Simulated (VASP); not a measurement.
# A VASP study of BaZnAsF (PBEsol): structure first, properties next, part 2 of 6

Wanted: the relaxed cell of BaZnAsF and its properties. The start is a computed cell from the Materials Project.

VASP 6.6.1, plane waves and PAW; the level of theory is named at each step.

So far, gap on the k-mesh (eV): step 2 (full relaxation (PBEsol)) 0.197. The relaxed cell has a = 4.212, c = 9.469 Å (conventional setting).

### 3. Second relaxation

Level of this step: PBEsol; plane waves and PAW (Ba_sv, Zn, As, F) (VASP).

The basis stayed that of the start cell while the cell moved. A rerun from the cell reached resets it; the error of the finite cutoff stays.

INCAR

```
SYSTEM = BaZnAsF
PREC = Accurate
ENCUT = 520
EDIFF = 1E-06
NELM = 100
ISMEAR = 0
SIGMA = 0.05
LREAL = .FALSE.
ALGO = Normal
GGA = PS
NBANDS = 42
LORBIT = 11
LWAVE = .FALSE.
LCHARG = .FALSE.
KPAR = 4
IBRION = 2
NSW = 60
ISIF = 3
EDIFFG = -0.01
```

POSCAR

```
BaZnAsF
1.0
    4.2116511688      0.0000000000      0.0000000000
    0.0000000000      4.2116511688      0.0000000000
    0.0000000000      0.0000000000      9.4694780692
Ba Zn As F
2 2 2 2
Direct
    0.0000000000      0.5000000000      0.8346019592
    0.5000000000      0.0000000000      0.1653980408
    0.5000000000      0.5000000000      0.5000000000
    0.0000000000      0.0000000000      0.5000000000
    0.0000000000      0.5000000000      0.3434521217
    0.5000000000      0.0000000000      0.6565478783
    0.5000000000      0.5000000000      0.0000000000
    0.0000000000      0.0000000000      0.0000000000
```

KPOINTS

```
Automatic mesh
0
Gamma
5 5 3
0 0 0
```

The projector-augmented-wave data sets are Ba_sv, Zn, As and F (PBE family, release 64).

Launch:

```
mpirun -np 4 vasp_std
```

What it wrote:

```text
[banner, memory and clock lines left out]
running    4 mpi-ranks, on    1 nodes
 distrk:  each k-point on    1 cores,    4 groups
 distr:  one band on    1 cores,    1 groups

 POSCAR found type information on POSCAR BaZnAsF
 POSCAR found :  4 types and       8 ions
 [... a notice as in an earlier step ...]

 LDA part: xc-table for (Slater+PW92), standard interpolation
 POSCAR, INCAR and KPOINTS ok, starting setup
 FFT: planning ... GRIDC
 FFT: planning ... GRID_SOFT
 FFT: planning ... GRID
 WAVECAR not read
 entering main loop
       N       E                     dE             d eps       ncg     rms          rms(c)
DAV:   1     0.636305301631E+03    0.63631E+03   -0.30188E+04  1008   0.170E+03
DAV:   2     0.392916227588E+02   -0.59701E+03   -0.57046E+03  1106   0.408E+02
DAV:   3    -0.356549522262E+02   -0.74947E+02   -0.74232E+02  1146   0.155E+02
DAV:   4    -0.394297105636E+02   -0.37748E+01   -0.37610E+01  1400   0.300E+01
DAV:   5    -0.395489145356E+02   -0.11920E+00   -0.11915E+00  1416   0.517E+00    0.109E+01
DAV:   6    -0.366289255236E+02    0.29200E+01   -0.12240E+01  1338   0.419E+01    0.713E+00
DAV:   7    -0.366219062091E+02    0.70193E-02   -0.23373E+00  1224   0.880E+00    0.371E+00
DAV:   8    -0.365816652841E+02    0.40241E-01   -0.15086E-01  1220   0.257E+00    0.976E-01
DAV:   9    -0.365779385895E+02    0.37267E-02   -0.37743E-02  1512   0.161E+00    0.172E-01
DAV:  10    -0.365789292154E+02   -0.99063E-03   -0.70484E-03  1192   0.415E-01    0.804E-02
DAV:  11    -0.365791439504E+02   -0.21474E-03   -0.52898E-04  1512   0.196E-01    0.351E-02
DAV:  12    -0.365791807711E+02   -0.36821E-04   -0.14406E-04  1368   0.878E-02    0.817E-03
DAV:  13    -0.365791829709E+02   -0.21998E-05   -0.16962E-05  1256   0.233E-02    0.332E-03
DAV:  14    -0.365791830892E+02   -0.11833E-06   -0.11508E-06   816   0.555E-03
   1 F= -.36579183E+02 E0= -.36579167E+02  d E =-.365792E+02
 curvature:   0.00 expect dE= 0.000E+00 dE for cont linesearch  0.000E+00
 trial: gam= 0.00000 g(F)=  0.129E-05 g(S)=  0.133E-04 ort = 0.000E+00 (trialstep = 0.100E+01)
 search vector abs. value=  0.146E-04
 reached required accuracy - stopping structural energy minimisation
```

It took 13 s on 4 MPI ranks of AMD EPYC 9R45, shared host; peak memory 1.1 GiB.

Parts of OUTCAR (step 3):

```text
  LATTYP: Found a simple tetragonal cell.
 ALAT       =     4.2116511688
 C/A-ratio  =     2.2484003755

 Found     12 irreducible k-points:

   dimension x,y,z NGX =    32 NGY =   32 NGZ =   70
   dimension x,y,z NGXF=    64 NGYF=   64 NGZF=  140

   ENCUT  =  520.0 eV  38.22 Ry    6.18 a.u.   7.83  7.83 17.61*2*pi/ulx,y,z

   NELECT =      68.0000    total number of electrons

 E-fermi :   3.1864

 k-point     1 :       0.0000    0.0000    0.0000
  band No.  band energies     occupation
    ...
     30       0.9005      2.00000
     31       0.9005      2.00000
     32       2.3938      2.00000
     33       3.0794      1.99752
     34       3.0794      1.99752
     35       3.2767      0.01063
     36       4.4934      0.00000
     37       4.9676      0.00000
     38       5.3116      0.00000
     39       6.3937      0.00000
    ...

 k-point     2 :       0.2000    0.0000    0.0000
  band No.  band energies     occupation
    ...
     30      -0.4864      2.00000
     31       1.1608      2.00000
     32       1.9076      2.00000
     33       2.4300      2.00000
     34       2.9307      2.00000
     35       4.1523      0.00000
     36       5.3950      0.00000
     37       5.6665      0.00000
     38       5.9995      0.00000
     39       6.7515      0.00000
    ...

  Total        0.0037748      0.0037748     -0.0466351      0.0000000      0.0000000      0.0000000
  in kB        0.0360058      0.0360058     -0.4448281      0.0000000      0.0000000      0.0000000
  external PRESSURE =      -0.1242722 kB  Pullay stress =       0.0000000 kB

  energy-cutoff  :      520.00
  volume of cell :      167.97
      direct lattice vectors                 reciprocal lattice vectors
     4.211651169  0.000000000  0.000000000     0.237436568  0.000000000  0.000000000
     0.000000000  4.211651169  0.000000000     0.000000000  0.237436568  0.000000000
     0.000000000  0.000000000  9.469478069     0.000000000  0.000000000  0.105602441

 POSITION                                       TOTAL-FORCE (eV/Angst)
 -----------------------------------------------------------------------------------
      0.00000      2.10583      7.90324         0.000000     -0.000000      0.000719
      2.10583      0.00000      1.56623         0.000000     -0.000000     -0.000719
      2.10583      2.10583      4.73474         0.000000     -0.000000      0.000000
      0.00000      0.00000      4.73474         0.000000      0.000000      0.000000
      0.00000      2.10583      3.25231         0.000000     -0.000000     -0.003578
      2.10583      0.00000      6.21717        -0.000000     -0.000000      0.003578
      2.10583      2.10583      0.00000         0.000000      0.000000      0.000000
      0.00000      0.00000      0.00000         0.000000     -0.000000      0.000000
 -----------------------------------------------------------------------------------
    total drift:                                0.000000      0.000000     -0.000000

  FREE ENERGIE OF THE ION-ELECTRON SYSTEM (eV)
  ---------------------------------------------------
  free  energy   TOTEN  =       -36.5791830892 eV

  energy  without entropy=      -36.5791517112  energy(sigma->0) =      -36.57916740

 total charge
# of ion       s       p       d       tot
------------------------------------------
    1        2.002   5.610   0.288   7.899
    2        2.002   5.610   0.288   7.899
    3        0.537   0.449   9.760  10.746
    4        0.537   0.449   9.760  10.746
    5        1.215   1.578   0.020   2.813
    6        1.215   1.578   0.020   2.813
    7        1.734   4.350   0.000   6.084
    8        1.734   4.350   0.000   6.084
--------------------------------------------------
tot         10.977  23.974  20.135  55.086

[... 5 parts as in an earlier step ...]

[... 6 further parts left out ...]
```

Little changed from the start: no atom moved by 0.005 Å and no cell edge by 0.1 %.

Numbers from this step:

| Property | Result |
| --- | --- |
| Fermi energy | 3.186 eV |
| pressure | -0.01243 GPa |
| SCF cycles over all ionic steps | 14 |

It ends with a largest force of 0.004 eV/Å and a pressure of -0.01 GPa. The volume moved by under 0.01 %: the run met its threshold at the first step.

### 4. Single point with fields (PBEsol)

A single point on the relaxed cell gives a clean self-consistent state, with density, ELF and potential written out.

INCAR, as its differences from that of step 3:

```diff
@@ -13,7 +13,5 @@
 LWAVE = .FALSE.
-LCHARG = .FALSE.
-KPAR = 4
-IBRION = 2
-NSW = 60
-ISIF = 3
-EDIFFG = -0.01
+LCHARG = .TRUE.
+ISIF = 2
+LELF = .TRUE.
+LVHAR = .TRUE.
```

POSCAR is that of step 3.

KPOINTS is that of step 3.

Launch:

```
mpirun -np 4 vasp_std
```

What it wrote:

```text
[banner, memory and clock lines left out]
running    4 mpi-ranks, on    1 nodes
 distrk:  each k-point on    4 cores,    1 groups
 distr:  one band on    1 cores,    4 groups

 POSCAR found type information on POSCAR BaZnAsF
 POSCAR found :  4 types and       8 ions
 [... a notice as in an earlier step ...]

 LDA part: xc-table for (Slater+PW92), standard interpolation
|                                                                             |
|           W    W    AA    RRRRR   N    N  II  N    N   GGGG   !!!           |
|           W    W   A  A   R    R  NN   N  II  NN   N  G    G  !!!           |
|           W    W  A    A  R    R  N N  N  II  N N  N  G       !!!           |
|           W WW W  AAAAAA  RRRRR   N  N N  II  N  N N  G  GGG   !            |
|           WW  WW  A    A  R   R   N   NN  II  N   NN  G    G                |
|           W    W  A    A  R    R  N    N  II  N    N   GGGG   !!!           |
|                                                                             |
|     The number of bands has been changed from the values supplied in [...]  |
|     The orbitals not found in the WAVECAR file will be initialized with     |
|     random numbers, which is usually adequate. For correlated               |
|     calculations, however, you should redo the groundstate calculation.     |
|     I found NBANDS = 42. Now, NBANDS = 44.                                  |
|                                                                             |

 POSCAR, INCAR and KPOINTS ok, starting setup
 FFT: planning ... GRIDC
 FFT: planning ... GRID_SOFT
 FFT: planning ... GRID
 WAVECAR not read
 entering main loop
       N       E                     dE             d eps       ncg     rms          rms(c)
DAV:   1     0.621004248684E+03    0.62100E+03   -0.30026E+04  1056   0.161E+03
DAV:   2     0.395493534543E+02   -0.58145E+03   -0.54895E+03  1148   0.392E+02
DAV:   3    -0.356455133349E+02   -0.75195E+02   -0.74293E+02  1220   0.150E+02
DAV:   4    -0.394304077434E+02   -0.37849E+01   -0.37698E+01  1432   0.290E+01
DAV:   5    -0.395487838772E+02   -0.11838E+00   -0.11831E+00  1480   0.503E+00    0.109E+01
DAV:   6    -0.366433089300E+02    0.29055E+01   -0.11394E+01  1396   0.400E+01    0.714E+00
DAV:   7    -0.366226666299E+02    0.20642E-01   -0.21545E+00  1264   0.829E+00    0.369E+00
DAV:   8    -0.365812873358E+02    0.41379E-01   -0.13299E-01  1280   0.234E+00    0.963E-01
DAV:   9    -0.365779653043E+02    0.33220E-02   -0.33038E-02  1552   0.144E+00    0.176E-01
DAV:  10    -0.365789042034E+02   -0.93890E-03   -0.66332E-03  1236   0.397E-01    0.858E-02
DAV:  11    -0.365791449966E+02   -0.24079E-03   -0.55001E-04  1560   0.199E-01    0.364E-02
DAV:  12    -0.365791802992E+02   -0.35303E-04   -0.15047E-04  1440   0.901E-02    0.869E-03
DAV:  13    -0.365791828888E+02   -0.25896E-05   -0.17771E-05  1216   0.234E-02    0.354E-03
DAV:  14    -0.365791830943E+02   -0.20546E-06   -0.16455E-06  1016   0.605E-03
   1 F= -.36579183E+02 E0= -.36579167E+02  d E =-.313272E-04
```

The job ended after 13 s (4 MPI ranks; peak memory 0.65 GiB; 51 s of CPU time).

OUTCAR, selected parts (step 4):

```text
 Found     12 irreducible k-points:

   k-points           NKPTS =     12   k-points in BZ     NKDIM =     12   number of bands    NBANDS=     44

   NELECT =      68.0000    total number of electrons

 E-fermi :   3.1864

 k-point     1 :       0.0000    0.0000    0.0000
  band No.  band energies     occupation
    ...
     30       0.9006      2.00000
     31       0.9006      2.00000
     32       2.3938      2.00000
     33       3.0794      1.99753
     34       3.0794      1.99753
     35       3.2768      0.01061
     36       4.4934      0.00000
     37       4.9677      0.00000
     38       5.3117      0.00000
     39       6.3937      0.00000
    ...

 k-point     2 :       0.2000    0.0000    0.0000
  band No.  band energies     occupation
    ...
     30      -0.4864      2.00000
     31       1.1608      2.00000
     32       1.9076      2.00000
     33       2.4300      2.00000
     34       2.9307      2.00000
     35       4.1523      0.00000
     36       5.3951      0.00000
     37       5.6666      0.00000
     38       5.9995      0.00000
     39       6.7515      0.00000
    ...

  Total        0.0061826      0.0061826     -0.0442599      0.0000000      0.0000000     -0.0000000
  in kB        0.0589726      0.0589726     -0.4221731      0.0000000      0.0000000     -0.0000000
  external PRESSURE =      -0.1014093 kB  Pullay stress =       0.0000000 kB

 POSITION                                       TOTAL-FORCE (eV/Angst)
 -----------------------------------------------------------------------------------
      0.00000      2.10583      7.90324        -0.000000     -0.000000      0.000723
      2.10583      0.00000      1.56623        -0.000000      0.000000     -0.000723
      2.10583      2.10583      4.73474         0.000000     -0.000000      0.000000
      0.00000      0.00000      4.73474         0.000000      0.000000      0.000000
      0.00000      2.10583      3.25231         0.000000     -0.000000     -0.003607
      2.10583      0.00000      6.21717         0.000000      0.000000      0.003607
      2.10583      2.10583      0.00000         0.000000     -0.000000      0.000000
      0.00000      0.00000      0.00000         0.000000      0.000000      0.000000
 -----------------------------------------------------------------------------------
    total drift:                                0.000000      0.000000     -0.000000

  FREE ENERGIE OF THE ION-ELECTRON SYSTEM (eV)
  ---------------------------------------------------
  free  energy   TOTEN  =       -36.5791830943 eV

  energy  without entropy=      -36.5791517671  energy(sigma->0) =      -36.57916743

[... 9 parts as in an earlier step ...]

[... 5 further parts left out ...]
```

This step gave:

```yaml
scf_cycles: 14
bands: 44
pressure: -0.01014 GPa
gap_on_the_k_mesh: 0.1974 eV
least_direct_gap_on_the_k_mesh: 0.1974 eV
```

Valence electrons inside each PAW sphere by angular momentum. Sphere charges, by row:

```
atom  s (e)  p (e)  d (e)  tot (e)
 Ba1  2.002   5.61  0.288    7.899
 Ba2  2.002   5.61  0.288    7.899
 Zn3  0.537  0.449   9.76    10.75
 Zn4  0.537  0.449   9.76    10.75
 As5  1.215  1.578   0.02    2.813
 As6  1.215  1.578   0.02    2.813
  F7  1.734   4.35      0    6.084
  F8  1.734   4.35      0    6.084
```

Valence density in the ac plane at fractional y = 0.000, with atoms of Ba and Zn and As and F within 0.2 Å of it. It is the smooth field of the valence electrons, not physical close to the nuclei.

Ten steps, logarithmic in the rise over the least value, from '_' (0 e/Å³) to '@' (17 e/Å³), each cell a mean:
```
%%##==::..............--++##
====::................::--==
::........................::
............................
............::::............
........::::----::::::......
......::::----------::::....
....::::----..__::----::....
..::::::----..__::----::::..
--::::::------------::::::--
##**==::::::::::::::::::++##
@@%%++--::::::::::::::--##@@
@@%%++::............::--**%%
++==::::..............::--++
::::....................::::
............................
..........::::::::..........
........::--======--::......
......::--==========--::....
......--====--::======::....
......--============--::....
--::::::--==========--::::::
**++--::::::------::::::==**
@@%%++::............::--**%%
```
Columns run along a (4.2 Å), rows up along c (9.5 Å). Atoms in or near the plane, at fractional coordinates: Ba at (0.50, 0.17), Zn at (0.00, 0.50), As at (0.50, 0.66), F at (0.00, 0.00).

Electrostatic potential energy in the ac plane at fractional y = 0.000, with atoms of Ba and Zn and As and F within 0.2 Å of it. With pseudopotentials it is smooth inside the atoms' cores, unlike the true potential.

Ten even steps from '_' (-44 eV) to '@' (3 eV), each cell a mean:
```
__::%%@@@@@@@@@@@@@@@@@@**__
##%%@@@@@@@@@@@@@@@@@@@@@@%%
@@@@@@@@@@@@@@@@@@@@@@@@@@@@
@@@@@@@@@@@@@@@@@@@@@@@@@@@@
@@@@@@@@@@@@@@@@@@@@@@@@@@@@
@@@@@@@@@@%%####%%@@@@@@@@@@
@@@@@@@@%%--..__..++%%@@@@@@
@@@@@@%%++__::++....##@@@@@@
@@@@@@%%++__::++....##@@@@@@
####%%%%##--..__..++%%%%%%##
######%%%%%%####%%%%%%######
########@@@@@@@@@@@@%%######
######%%@@@@@@@@@@@@@@######
######@@@@@@@@@@@@@@@@%%####
%%%%@@@@@@@@@@@@@@@@@@@@@@%%
@@@@@@@@@@@@@@@@@@@@@@@@@@@@
@@@@@@@@%%%%%%%%%%%%@@@@@@@@
@@@@@@%%####******##%%%%@@@@
@@@@%%##**++======**##%%@@@@
@@@@%%##**==::::--++**##@@@@
@@@@%%##**==------++**%%@@@@
@@@@@@%%##**++++++**##%%@@@@
--++@@@@%%########%%%%@@%%==
____##@@@@@@%%%%%%@@@@@@==__
```
Columns run along a (4.2 Å; values clipped at the 3rd and 97th percentile), rows up along c (9.5 Å). Atoms in or near the plane, at fractional coordinates: Ba at (0.50, 0.17), Zn at (0.00, 0.50), As at (0.50, 0.66), F at (0.00, 0.00).

ELF in the ac plane at fractional y = 0.000, with atoms of Ba and Zn and As and F within 0.2 Å of it. It is the smooth field of the valence electrons, not physical close to the nuclei.

Ten even steps from '_' (0.01) to '@' (0.90), each cell a mean:
```
##%%%%++..__________::**%%%%
%%%%**--____________..==##%%
----..________..________::--
________..--++**++::..______
____..--**%%@@@@%%##++::____
__..--**%%@@@@@@@@@@%%++::__
..::++%%@@@@@@@@@@@@@@##==..
::--**%%@@%%****##@@@@##==::
::--++%%@@%%++==**%%%%##==::
::::--**%%%%####%%%%##==::::
__..::--**##########==::..__
____..::--==++++++==::::____
____..::::::::::::::::::..__
....::::....______....::::..
::::::....__________....::::
::::..________________....::
....____..--++**++::______..
______::**@@@@@@@@%%++..____
____..**@@@@@@%%@@@@%%==____
____::##@@@@**++##@@@@**..__
..__..**@@@@####%%@@%%==____
**++..::##@@@@@@@@@@++..::++
%%%%**::::**%%@@%%==..--##%%
**%%%%==____::--..__..**%%##
```
Columns run along a (4.2 Å), rows up along c (9.5 Å). Atoms in or near the plane, at fractional coordinates: Ba at (0.50, 0.17), Zn at (0.00, 0.50), As at (0.50, 0.66), F at (0.00, 0.00).

In this run the pressure is -0.01 GPa, small enough to go on.

(Continued in part 3 of 6.)

[Lines on the potential files, build, host, timing and source positions are cut from VASP's logs without a mark.]

[Logs are printed without paths, hosts, clocks, repeated set-up lines and the standing remarks that a program may print on its own settings, such as how far it seeks lower states.]

[Hosts, paths, dates, database ids (printed as entryN), source tags and the programs' standing remarks are cut or masked in the printed files.]

[In band tables of VASP the shares of atoms and orbitals are scaled to a sum of 1 inside the atoms' spheres.]
